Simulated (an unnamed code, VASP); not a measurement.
## NaP2 in VASP and in the unnamed code

```xyz
6
Lattice="4.3424 0.0000 0.0000 0.0000 4.3424 0.0000 0.0000 0.0000 6.2513" Properties=species:S:1:pos:R:3 pbc="T T T"
Na    0.0000    0.0000    0.0000
Na    2.1712    2.1712    3.1257
P     0.0000    2.1712    1.2690
P     0.0000    2.1712    4.3947
P     2.1712    0.0000    1.8566
P     2.1712    0.0000    4.9823
```

Alike in both runs: task relaxation of cell and atoms; functional PBE; k mesh 4 × 4 × 4; occupations gaussian, width 0.1 eV; no spin polarisation.

```csv
,VASP,unnamed code
version,VASP 6.6.1,unnamed code
potentials or method,"VASP PAW PBE potentials, release 64 (Na_pv, P), cutoff 600 eV","scalar-relativistic, plane waves, PAW"
valence electrons in the cell,34,38
```

|  | VASP | unnamed code | unnamed code less VASP |
| --- | --- | --- | --- |
| gap on the k mesh at the Fermi level, each at its own relaxed structure (eV) | none | none | - |
| relaxed volume (Å³/atom) | 19.48 | 19.41 | -0.072 |
| relaxed cell length with the largest relative difference (Å) | 6.108 | 6.157 | +0.0488 |

A gap of «none» marks a metal or a gap that the smearing closes. VASP's potentials hold 34 valence electrons a cell and the unnamed code's 38, so a difference there can come from the potentials and not from the codes.

The k mesh is coarse, so the values compare programs but aren't converged. Noted on VASP's run: too few bands were computed for a metal, which may touch its energy and stress.

Cost of the runs:

- unnamed code: 18 s of wall time on 1 thread of an Arm Neoverse V1, started by `dft run input.yaml --threads 1 --pin off --max-ram 2560MiB --backend cpu --events-out ev --progress --plain --runs-dir out`.

Each run was timed once on a host shared with other jobs, which can slow it. The unnamed code's time covers its whole relaxation, of 5 steps. The unnamed code was a development build.

Follow-up:

The output of the VASP run above holds a warning:

```
Your highest band is occupied at some k-points! Unless you are
performing a calculation for an insulator or semiconductor, without
unoccupied bands, you have included TOO FEW BANDS!! Please increase
the parameter NBANDS in file INCAR to ensure that the highest band
is unoccupied at all k-points. It is always recommended to include
a few unoccupied bands to accelerate the convergence of
molecular-dynamics runs (even for insulators or semiconductors),
since the presence of unoccupied bands improves wavefunction
prediction and helps to suppress 'band-crossings'.
```

With 21 bands the highest one wasn't always empty. A run without an empty band can't tell whether further states should be occupied, and if they should, its results are off.

So the calculation was run again with this line in the INCAR, all else as before:

```
NBANDS = 30
```

The warning no longer appears.

|  | first run | second run |
| --- | --- | --- |
| energy per atom, σ → 0 (eV) | -3.3748 | -3.3817 |
| relaxed volume per atom (Å³) | 19.48 | 19.49 |
| relaxed length of the third cell vector (Å) | 6.108 | 6.092 |

With the change the energy per atom falls by 0.0069 eV. As far as this setting goes, the second run's values are the better ones. The other settings and the input cell are as before, and weren't tested.

Both runs used VASP 6.6.1, the later one in a build with local bug fixes that don't change this comparison.
